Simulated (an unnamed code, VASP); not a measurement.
# Cross-check of HfO2 between VASP and the unnamed code

One calculation is typed for both programs; each brings its own data sets. How far apart do they land? The cell is taken from a series of runs on this material, whose earlier steps may have relaxed, scaled, displaced or heated it; both programs get it as it stands.

Main program and level: unnamed code; plane waves, with VASP 6.6.1 beside it; PBE.

**1. The starting structure**

The cell holds 3 atoms: 1 Hf and 2 O. Its edges and angles: a = 3.382 Å, b = 3.285 Å, c = 28.308 Å, α = 90.0°, β = 90.0°, γ = 121.0°. Vacuum lies along c.

**2. VASP: zone-centre phonons, PBE, pair 1**

Second derivatives magnify differences that forces hide, and they need a tight electronic threshold.

Lines of VASP's logs that name or quote its potential files are left out.

INCAR reads:

```
SYSTEM = HfO2
PREC = Accurate
ENCUT = 600
EDIFF = 1E-08
NELM = 120
ISMEAR = 0
SIGMA = 0.01
LREAL = .FALSE.
ALGO = Normal
GGA = PE
NBANDS = 17
LASPH = .TRUE.
LORBIT = 11
LWAVE = .FALSE.
LCHARG = .FALSE.
ISIF = 2
LDIPOL = .TRUE.
IDIPOL = 3
DIPOL = 0.5 0.5 0.353
LVHAR = .TRUE.
IBRION = 8
GGA_COMPAT = .FALSE.
EFERMI = MIDGAP
NELMDL = -8
KPAR = 2
```

POSCAR reads:

```
HfO2
1.0
    3.3824786096      0.0000000000      0.0000000000
   -1.6912393048      2.8166465420      0.0000000000
    0.0000000000      0.0000000000     28.3080000000
Hf O
1 2
Direct
    0.0000000000      0.0000000000      0.3532570298
    0.3346978170      0.6693956339      0.3864875054
    0.6653021830      0.3306043661      0.3200265542
```

KPOINTS reads:

```
Automatic mesh
0
Gamma
9 9 1
0 0 0
```

The projector-augmented-wave data sets are Hf_pv and O (PBE family, release 64).

On the command line:

```bash
> mpirun -np 2 vasp_std
```

Numbers of over 12 decimals in the logs are rounded to 6 here.

Log:

```text
[banner, memory and clock lines left out]
running    2 mpi-ranks, on    1 nodes
 distrk:  each k-point on    1 cores,    2 groups
 distr:  one band on    1 cores,    1 groups

 POSCAR found type information on POSCAR HfO
 POSCAR found :  2 types and       3 ions
 LDA part: xc-table for (Slater+PW92), standard interpolation
 POSCAR, INCAR and KPOINTS ok, starting setup
 FFT: planning ... GRIDC
 FFT: planning ... GRID_SOFT
 FFT: planning ... GRID
 WAVECAR not read
 entering main loop
       N       E                     dE             d eps       ncg     rms          rms(c)
DAV:   1     0.151417329519E+03    0.15142E+03   -0.10546E+04  1050   0.105E+03
DAV:   2    -0.114761417117E+02   -0.16289E+03   -0.15575E+03  1161   0.215E+02
DAV:   3    -0.351624687639E+02   -0.23686E+02   -0.23624E+02  1015   0.864E+01
DAV:   4    -0.355731595161E+02   -0.41069E+00   -0.40979E+00  1225   0.130E+01
DAV:   5    -0.355781882981E+02   -0.50288E-02   -0.50249E-02  1147   0.135E+00
DAV:   6    -0.355783216667E+02   -0.13337E-03   -0.13330E-03  1249   0.212E-01
DAV:   7    -0.355783262176E+02   -0.45509E-05   -0.45509E-05  1180   0.363E-02
DAV:   8    -0.355783263923E+02   -0.17467E-06   -0.17459E-06  1251   0.718E-03    0.508E+01
DAV:   9    -0.299924094562E+02    0.55859E+01   -0.31737E+01   952   0.350E+01    0.445E+01
DAV:  10    -0.298059201677E+02    0.18649E+00   -0.18714E+00  1040   0.105E+01    0.238E+01
DAV:  11    -0.297627935546E+02    0.43127E-01   -0.31030E-01  1259   0.397E+00    0.420E+00
DAV:  12    -0.297522337315E+02    0.10560E-01   -0.33445E-02  1176   0.155E+00    0.231E+00
DAV:  13    -0.297511520915E+02    0.10816E-02   -0.37816E-03  1331   0.419E-01    0.243E-01
DAV:  14    -0.297511599660E+02   -0.78746E-05   -0.27794E-04  1074   0.118E-01    0.209E-01
[...]
DAV:  22    -0.297520955976E+02   -0.15400E-04   -0.40465E-07  1258   0.226E-03    0.173E-03
DAV:  23    -0.297521086994E+02   -0.13102E-04   -0.51298E-07  1110   0.212E-03    0.411E-04
DAV:  24    -0.297521104853E+02   -0.17859E-05   -0.18116E-08  1097   0.552E-04    0.240E-04
DAV:  25    -0.297521121211E+02   -0.16358E-05   -0.66866E-09   881   0.342E-04    0.131E-04
DAV:  26    -0.297521125078E+02   -0.38665E-06   -0.14756E-09   913   0.176E-04    0.835E-05
DAV:  27    -0.297521126562E+02   -0.14846E-06   -0.65865E-10   807   0.107E-04    0.278E-05
DAV:  28    -0.297521126823E+02   -0.26115E-07    0.41711E-11   816   0.526E-05    0.197E-05
DAV:  29    -0.297521126909E+02   -0.85895E-08    0.18313E-10   849   0.317E-05
   1 F= -.29752113E+02 E0= -.29752113E+02  d E =0.000000E+00
 Linear response reoptimize wavefunctions to high precision
DAV:   1    -0.297521126951E+02   -0.41666E-08    0.20276E-10   864   0.197E-05
DAV:   2    -0.297521126951E+02    0.12733E-10    0.20957E-10   882   0.401E-06
 Linear response DOF=           6
 Linear response progress:
  Degree of freedom:   1/  6
       N       E                     dE             d eps       ncg     rms          rms(c)
RMM:   1    -0.225576610033E+00   -0.22558E+00    0.24965E+00  1028   0.100E+01
RMM:   2    -0.220995348993E+00    0.45813E-02   -0.30193E-02  1336   0.118E+00    0.838E-01
RMM:   3    -0.220136340571E+00    0.85901E-03   -0.10281E-03  1523   0.180E-01    0.470E-01
RMM:   4    -0.219355442341E+00    0.78090E-03   -0.20313E-04  1720   0.924E-02    0.187E-01
RMM:   5    -0.218978155168E+00    0.37729E-03   -0.23736E-05  1730   0.378E-02    0.158E-02
RMM:   6    -0.218999564694E+00   -0.21410E-04   -0.47937E-06  1775   0.125E-02    0.198E-02
RMM:   7    -0.219000775706E+00   -0.12110E-05   -0.55399E-07  1882   0.402E-03    0.144E-02
RMM:   8    -0.218988473177E+00    0.12303E-04    0.31877E-07  1723   0.234E-03    0.593E-04
RMM:   9    -0.218987244720E+00    0.12285E-05   -0.41898E-06  1918   0.670E-04    0.155E-04
RMM:  10    -0.218987351466E+00   -0.10675E-06   -0.12458E-06  1820   0.253E-04    0.762E-05
RMM:  11    -0.218987489548E+00   -0.13808E-06   -0.16339E-06  1949   0.131E-04    0.107E-04
RMM:  12    -0.218987520389E+00   -0.30841E-07   -0.10297E-06  1922   0.814E-05    0.397E-05
RMM:  13    -0.218987544044E+00   -0.23654E-07   -0.66604E-07  1822   0.667E-05    0.165E-05
RMM:  14    -0.218987546608E+00   -0.25645E-08   -0.29936E-07  1766   0.600E-05    0.139E-05
RMM:  15    -0.218987548002E+00   -0.13939E-08   -0.13219E-07  1637   0.563E-05    0.926E-06
[...]
RMM:   7    -0.216230913347E+00   -0.19025E-05   -0.71467E-07  1903   0.438E-03    0.144E-02
RMM:   8    -0.216225021170E+00    0.58922E-05   -0.84165E-07  1758   0.152E-03    0.725E-03
RMM:   9    -0.216218073959E+00    0.69472E-05   -0.21332E-06  1794   0.144E-03    0.214E-04
RMM:  10    -0.216218336897E+00   -0.26294E-06   -0.34789E-06  1755   0.433E-04    0.152E-04
RMM:  11    -0.216218441449E+00   -0.10455E-06   -0.26126E-06  1784   0.245E-04    0.600E-05
RMM:  12    -0.216218637956E+00   -0.19651E-06   -0.19522E-06  1731   0.185E-04    0.314E-05
RMM:  13    -0.216218633025E+00    0.49313E-08   -0.12614E-06  1726   0.159E-04    0.631E-05
RMM:  14    -0.216218632368E+00    0.65662E-09   -0.86429E-07  1710   0.134E-04    0.291E-05
RMM:  15    -0.216218623090E+00    0.92780E-08   -0.52143E-07  1763   0.114E-04    0.457E-06
RMM:  16    -0.216218607419E+00    0.15672E-07   -0.34221E-07  1717   0.106E-04    0.826E-06
[...]
RMM:  14    -0.285803203304E+00    0.68731E-05   -0.43520E-06  1663   0.127E-03    0.165E-04
[...]
RMM:  20    -0.285786216206E+00    0.44950E-07   -0.15059E-07  1707   0.106E-04    0.288E-06
RMM:  21    -0.285786263928E+00   -0.47722E-07   -0.20441E-07  1782   0.763E-05    0.302E-06
RMM:  22    -0.285786352994E+00   -0.89066E-07   -0.96471E-08  1721   0.711E-05    0.196E-06
RMM:  23    -0.285786421991E+00   -0.68997E-07   -0.97438E-08  1757   0.676E-05    0.145E-06
RMM:  24    -0.285786527940E+00   -0.10595E-06   -0.10599E-07  1719   0.672E-05    0.614E-07
RMM:  25    -0.285786579050E+00   -0.51110E-07   -0.57173E-08  1731   0.659E-05    0.685E-07
RMM:  26    -0.285786603241E+00   -0.24191E-07   -0.52952E-08  1715   0.652E-05    0.359E-07
RMM:  27    -0.285786612057E+00   -0.88163E-08   -0.13339E-08  1658   0.650E-05    0.228E-07
 first order change of Fermi-energy   0.17922E+00
 force on displaced ion       1 direction 3 :  -0.000  -1.734 -30.270
 Linear response progress:
  Degree of freedom:   4/  6
       N       E                     dE             d eps       ncg     rms          rms(c)
RMM:   1    -0.368061083766E+00   -0.36806E+00    0.29806E-01  3174   0.387E+00
RMM:   2    -0.360739061018E+00    0.73220E-02   -0.11951E-02  2325   0.693E-01    0.765E-01
RMM:   3    -0.362070699362E+00   -0.13316E-02   -0.10654E-03  2287   0.200E-01    0.461E-01
RMM:   4    -0.364348920452E+00   -0.22782E-02   -0.83715E-04  2223   0.195E-01    0.377E-02
RMM:   5    -0.364070114571E+00    0.27881E-03   -0.55101E-05  2419   0.400E-02    0.326E-02
RMM:   6    -0.363991846275E+00    0.78268E-04   -0.35406E-06  2590   0.115E-02    0.280E-02
RMM:   7    -0.363972032500E+00    0.19814E-04   -0.36269E-07  2334   0.453E-03    0.969E-03
RMM:   8    -0.363956471465E+00    0.15561E-04   -0.14679E-07  2435   0.273E-03    0.114E-03
RMM:   9    -0.363963114712E+00   -0.66432E-05   -0.12293E-08  2688   0.929E-04    0.513E-04
RMM:  10    -0.363963491825E+00   -0.37711E-06    0.52306E-08  2623   0.287E-04    0.289E-04
RMM:  11    -0.363963167671E+00    0.32415E-06   -0.15864E-08  2746   0.109E-04    0.118E-04
RMM:  12    -0.363963348588E+00   -0.18092E-06   -0.47079E-08  2723   0.740E-05    0.336E-05
RMM:  13    -0.363963328213E+00    0.20375E-07    0.37691E-09  2644   0.586E-05    0.260E-05
RMM:  14    -0.363963334043E+00   -0.58302E-08    0.59241E-09  2661   0.564E-05    0.102E-05
 first order change of Fermi-energy   0.10857E-04
 force on displaced ion       2 direction 1 :  -7.342   0.016  -0.004
 Linear response progress:
  Degree of freedom:   5/  6
       N       E                     dE             d eps       ncg     rms          rms(c)
RMM:   1    -0.367477628192E+00   -0.36748E+00    0.30115E-01  1951   0.388E+00
RMM:   2    -0.360621904551E+00    0.68557E-02   -0.12016E-02  1417   0.691E-01    0.845E-01
RMM:   3    -0.361985917923E+00   -0.13640E-02   -0.10476E-03  1390   0.195E-01    0.501E-01
RMM:   4    -0.364257303243E+00   -0.22714E-02   -0.76820E-04  1358   0.188E-01    0.388E-02
RMM:   5    -0.364044531667E+00    0.21277E-03   -0.50391E-05  1477   0.376E-02    0.322E-02
RMM:   6    -0.363954395536E+00    0.90136E-04   -0.38239E-06  1547   0.123E-02    0.259E-02
RMM:   7    -0.363942213492E+00    0.12182E-04   -0.29673E-07  1465   0.401E-03    0.126E-02
RMM:   8    -0.363924536192E+00    0.17677E-04   -0.20576E-07  1553   0.287E-03    0.106E-03
RMM:   9    -0.363926561725E+00   -0.20255E-05   -0.10401E-08  1619   0.619E-04    0.793E-04
RMM:  10    -0.363929795421E+00   -0.32337E-05   -0.80451E-09  1558   0.370E-04    0.283E-04
RMM:  11    -0.363929066432E+00    0.72899E-06   -0.51214E-09  1575   0.233E-04    0.231E-04
RMM:  12    -0.363929081445E+00   -0.15013E-07   -0.27748E-08  1638   0.999E-05    0.278E-05
RMM:  13    -0.363929137297E+00   -0.55852E-07    0.11386E-08  1646   0.999E-05    0.297E-05
RMM:  14    -0.363929157819E+00   -0.20522E-07    0.28543E-08  1664   0.953E-05    0.137E-05
RMM:  15    -0.363929153826E+00    0.39931E-08    0.39391E-08  1681   0.866E-05    0.236E-05
 first order change of Fermi-energy   0.15548E+00
 force on displaced ion       2 direction 2 :  -0.000  -8.868  -0.754
 Linear response progress:
  Degree of freedom:   6/  6
       N       E                     dE             d eps       ncg     rms          rms(c)
RMM:   1    -0.397312770417E+00   -0.39731E+00    0.25217E-01  2036   0.385E+00
RMM:   2    -0.382645690317E+00    0.14667E-01   -0.10511E-02  1488   0.696E-01    0.663E-01
RMM:   3    -0.383264421429E+00   -0.61873E-03   -0.36449E-03  1455   0.312E-01    0.415E-01
RMM:   4    -0.384353466860E+00   -0.10890E-02   -0.15434E-03  1510   0.221E-01    0.112E-01
RMM:   5    -0.384393102790E+00   -0.39636E-04   -0.38448E-04  1469   0.104E-01    0.353E-02
RMM:   6    -0.384218967545E+00    0.17414E-03   -0.19153E-05  1532   0.235E-02    0.201E-02
RMM:   7    -0.384194232190E+00    0.24735E-04   -0.13371E-06  1558   0.766E-03    0.670E-03
RMM:   8    -0.384193643873E+00    0.58832E-06   -0.10070E-06  1486   0.481E-03    0.206E-03
RMM:   9    -0.384198499474E+00   -0.48556E-05   -0.38975E-07  1573   0.222E-03    0.779E-04
RMM:  10    -0.384205741678E+00   -0.72422E-05   -0.57402E-07  1550   0.238E-03    0.887E-04
RMM:  11    -0.384203054127E+00    0.26876E-05   -0.45335E-07  1679   0.183E-03    0.807E-04
RMM:  12    -0.384198904392E+00    0.41497E-05   -0.45750E-07  1651   0.159E-03    0.307E-04
RMM:  13    -0.384196595346E+00    0.23090E-05    0.35032E-08  1667   0.740E-04    0.601E-04
RMM:  14    -0.384194297956E+00    0.22974E-05    0.73219E-07  1679   0.405E-04    0.260E-04
[...]
RMM:  18    -0.384191773408E+00    0.29266E-06    0.56360E-08  1657   0.129E-04    0.477E-05
RMM:  19    -0.384191690202E+00    0.83206E-07    0.11107E-07  1643   0.104E-04    0.891E-06
RMM:  20    -0.384191737375E+00   -0.47173E-07    0.59288E-08  1671   0.946E-05    0.920E-06
RMM:  21    -0.384191772249E+00   -0.34874E-07    0.56340E-08  1624   0.796E-05    0.805E-06
RMM:  22    -0.384191817752E+00   -0.45503E-07    0.24355E-08  1627   0.741E-05    0.474E-06
RMM:  23    -0.384191845872E+00   -0.28120E-07    0.17031E-08  1636   0.702E-05    0.169E-06
RMM:  24    -0.384191868287E+00   -0.22415E-07    0.20870E-08  1601   0.689E-05    0.576E-07
RMM:  25    -0.384191876134E+00   -0.78477E-08    0.21095E-08  1578   0.682E-05    0.672E-07
 first order change of Fermi-energy  -0.12789E+01
 force on displaced ion       2 direction 3 :  -0.000  -0.798 -12.672
 Linear response finished
```

Hardware: 2 MPI ranks of Intel Xeon 6975P-C (Granite Rapids), shared host.

Parts of OUTCAR (step 2):

```text
ion  position               nearest neighbor table
   1  0.000  0.000  0.353-   2 2.11   3 2.11   3 2.15   2 2.15   2 2.15   3 2.15
   2  0.335  0.669  0.386-   1 2.11   1 2.15   1 2.15
   3  0.665  0.331  0.320-   1 2.11   1 2.15   1 2.15

  LATTYP: Found a base centered orthorhombic cell.
 ALAT       =     3.3824786096
 B/A-ratio  =     1.6654334688
 C/A-ratio  =     8.3690107957

 Subroutine GETGRP returns: Found  4 space group operations
 (whereof  2 operations were pure point group operations)

The static configuration has the point symmetry C_1h.
 The point group associated with its full space group is C_2h.

 Found     25 irreducible k-points:

   k-points           NKPTS =     25   k-points in BZ     NKDIM =     25   number of bands    NBANDS=     17

   dimension x,y,z NGX =    28 NGY =   28 NGZ =  240
   dimension x,y,z NGXF=    56 NGYF=   56 NGZF=  480

   ENCUT  =  600.0 eV  44.10 Ry    6.64 a.u.   6.76  6.56 56.54*2*pi/ulx,y,z

   NELECT =      22.0000    total number of electrons

 k-points in reciprocal lattice and weights: Automatic mesh
   0.00000000  0.00000000  0.00000000       0.012
   0.11111111  0.00000000  0.00000000       0.049
   0.22222222  0.00000000  0.00000000       0.049
   0.33333333  0.00000000  0.00000000       0.049
   0.44444444  0.00000000  0.00000000       0.049
   0.00000000  0.11111111  0.00000000       0.025
   0.11111111  0.11111111  0.00000000       0.049
   0.22222222  0.11111111  0.00000000       0.049
   0.33333333  0.11111111  0.00000000       0.049
[...]
0.00000000  0.44444444  0.00000000       0.025
   0.11111111  0.44444444  0.00000000       0.025

 dipolmoment           0.000000      0.000000     -0.000000 electrons x Angstroem

 average (electrostatic) potential at core
       1 -47.2723       2 -79.4042       3 -79.4042

  Total       -4.3190752     -1.6261525     -0.4413387      0.0000000     -0.0300869      0.0000000
  in kB      -25.6581152     -9.6604034     -2.6218387      0.0000000     -0.1787357      0.0000000
  external PRESSURE =     -12.6467858 kB  Pullay stress =       0.0000000 kB

  energy-cutoff  :      600.00
  volume of cell :      269.70
      direct lattice vectors                 reciprocal lattice vectors
     3.382478610  0.000000000  0.000000000     0.295641190  0.177516061  0.000000000
    -1.691239305  2.816646542  0.000000000     0.000000000  0.355032122  0.000000000
     0.000000000  0.000000000 28.308000000     0.000000000  0.000000000  0.035325703

 POSITION                                       TOTAL-FORCE (eV/Angst)
 -----------------------------------------------------------------------------------
      0.00000      0.00000     10.00000         0.000000      0.000000      0.000000
      0.00000      1.88545     10.94069        -0.000000     -0.016150     -0.189628
      1.69124      0.93120      9.05931         0.000000      0.016150      0.189628
 -----------------------------------------------------------------------------------
    total drift:                               -0.000000     -0.000002     -0.000030

 Eigenvectors and eigenvalues of the dynamical matrix
 ----------------------------------------------------

   1 f  =   15.645694 THz    98.304793 2PiTHz  521.884167 cm-1    64.705361 meV
             X         Y         Z           dx          dy          dz
      0.000000  0.000000 10.000000     0.000000    0.000000   -0.000000
      0.000000  1.885451 10.940688     0.000000   -0.271134   -0.653059
      1.691239  0.931196  9.059312    -0.000000    0.271134    0.653059

   2 f  =   14.935475 THz    93.842354 2PiTHz  498.193806 cm-1    61.768132 meV
             X         Y         Z           dx          dy          dz
      0.000000  0.000000 10.000000     0.000000    0.000000    0.000000
      0.000000  1.885451 10.940688     0.000000   -0.653059    0.271134
      1.691239  0.931196  9.059312    -0.000000    0.653059   -0.271134

   3 f  =   14.096635 THz    88.571768 2PiTHz  470.213119 cm-1    58.298970 meV
             X         Y         Z           dx          dy          dz
      0.000000  0.000000 10.000000    -0.000000    0.000000    0.000000
      0.000000  1.885451 10.940688     0.707107    0.000000   -0.000000
      1.691239  0.931196  9.059312    -0.707107   -0.000000   -0.000000

   4 f  =   13.826004 THz    86.871348 2PiTHz  461.185864 cm-1    57.179734 meV
             X         Y         Z           dx          dy          dz
      0.000000  0.000000 10.000000    -0.000000   -0.051073   -0.470540
      0.000000  1.885451 10.940688     0.000000    0.085770    0.616957
      1.691239  0.931196  9.059312    -0.000000    0.085770    0.616957

   5 f  =    7.097547 THz    44.595205 2PiTHz  236.748694 cm-1    29.353084 meV
             X         Y         Z           dx          dy          dz
      0.000000  0.000000 10.000000     0.000000    0.387107   -0.104824
      0.000000  1.885451 10.940688    -0.000000   -0.644416    0.065637
      1.691239  0.931196  9.059312    -0.000000   -0.644416    0.065637

   6 f  =    5.493253 THz    34.515126 2PiTHz  183.235193 cm-1    22.718258 meV
             X         Y         Z           dx          dy          dz
      0.000000  0.000000 10.000000     0.389573    0.000000    0.000000
      0.000000  1.885451 10.940688    -0.651242    0.000000    0.000000
      1.691239  0.931196  9.059312    -0.651242    0.000000    0.000000

   7 f/i=    0.001985 THz     0.012472 2PiTHz    0.066213 cm-1     0.008209 meV
             X         Y         Z           dx          dy          dz
      0.000000  0.000000 10.000000     0.920996   -0.000000   -0.000000
      0.000000  1.885451 10.940688     0.275469   -0.000000   -0.000000
      1.691239  0.931196  9.059312     0.275469   -0.000000   -0.000000

   8 f/i=    0.006474 THz     0.040675 2PiTHz    0.215937 cm-1     0.026773 meV
             X         Y         Z           dx          dy          dz
      0.000000  0.000000 10.000000     0.000000    0.920504    0.004093
      0.000000  1.885451 10.940688     0.000000    0.276273    0.001253
      1.691239  0.931196  9.059312     0.000000    0.276273    0.001253

   9 f/i=    1.365048 THz     8.576847 2PiTHz   45.533089 cm-1     5.645381 meV
             X         Y         Z           dx          dy          dz
      0.000000  0.000000 10.000000     0.000000    0.014586    0.876121
      0.000000  1.885451 10.940688     0.000000   -0.032327    0.339197
      1.691239  0.931196  9.059312     0.000000   -0.032327    0.339197

 ELASTIC MODULI CONTR FROM IONIC RELAXATION (kBar)
 Direction    XX          YY          ZZ          XY          YZ          ZX
 --------------------------------------------------------------------------------
 XX         -99.1525   -101.6282   -131.4689      0.0000     11.2852     -0.0000
 YY        -101.6282   -133.0912   -144.1263      0.0000    -52.1701     -0.0000
 ZZ        -131.4689   -144.1263   -177.3565      0.0000     -5.6940     -0.0000
 XY           0.0000      0.0000      0.0000     -0.2404      0.0000      5.9213
 YZ          11.2852    -52.1701     -5.6940      0.0000   -141.7280     -0.0000
 ZX          -0.0000     -0.0000     -0.0000      5.9213     -0.0000   -145.8658
 --------------------------------------------------------------------------------

 vacuum level on the upper side and lower side of the slab         1.356         1.356
```

The gap is read on the k-mesh alone, so it is an upper bound where the band edges lie off the mesh. Energies printed during the response cycles are not total energies of the cell. Harder data sets than Hf_pv exist (the GW ones), and pressures, volumes and forces can shift noticeably with them.

**Going back: the dipole correction in a response run**

The input of VASP's phonon run in step 2 combines linear response (IBRION = 8) with the dipole correction (LDIPOL). VASP doesn't warn of that, but in this version the combination can spoil the modes that move atoms along the normal. The modes show it: a free slab can be moved in any direction at no cost, so three of them must be zero, yet only two lie within 10 cm⁻¹ of zero.

The rerun leaves the dipole correction out. Changes to INCAR:

```diff
-LDIPOL = .TRUE.
-IDIPOL = 3
-DIPOL = 0.5 0.5 0.353
-LVHAR = .TRUE.
-KPAR = 2
+KPAR = 4
```

KPAR shares the k points among the ranks. Before and after:

| run | LDIPOL |
| --- | --- |
| first run | on |
| rerun | off |
| finite displacements | on |

The modes in cm⁻¹, with imaginary ones negative and each column sorted, so that a row need not be the same vibration throughout:

| no. | first run | rerun | finite displacements |
| --- | --- | --- | --- |
| 1 | -45.5 | -0.3 | -0.2 |
| 2 | -0.2 | -0.1 | -0.1 |
| 3 | -0.1 | -0.1 | 0.0 |
| 4 | 183.2 | 183.2 | 183.4 |
| 5 | 236.7 | 237.9 | 238.4 |
| 6 | 461.2 | 470.2 | 470.2 |
| 7 | 470.2 | 497.6 | 498.8 |
| 8 | 498.2 | 498.1 | 504.1 |
| 9 | 521.9 | 520.9 | 521.3 |

Finite displacements (IBRION = 6) are an independent check, and do work with the dipole correction. Row by row, the rerun and that check differ by at most 6.1 cm⁻¹. Differences are taken before rounding. The first run was on 2 MPI ranks of Intel Xeon 6975P-C (Granite Rapids), shared host. The new runs used another build of VASP 6.6.1, on 4 MPI ranks of AMD EPYC (Zen 4) in a virtual machine, shared host.

Row by row, the first run and the rerun differ most at no. 1 (-45.5 against -0.3 cm⁻¹) and no. 7 (470.2 against 497.6 cm⁻¹). The new values replace the first ones. The other numbers above are still those of the first settings.

(Continued in part 2 of 3.)

[Lines on the potential files, build, host, timing and source positions are cut from VASP's logs without a mark.]

[Logs are printed without paths, hosts, clocks, repeated set-up lines and the standing remarks that a program may print on its own settings, such as how far it seeks lower states.]

[Hosts, paths, dates, database ids (printed as entryN), source tags and the programs' standing remarks are cut or masked in the printed files.]

[VASP runs that did not converge can be left out without a line of their own.]
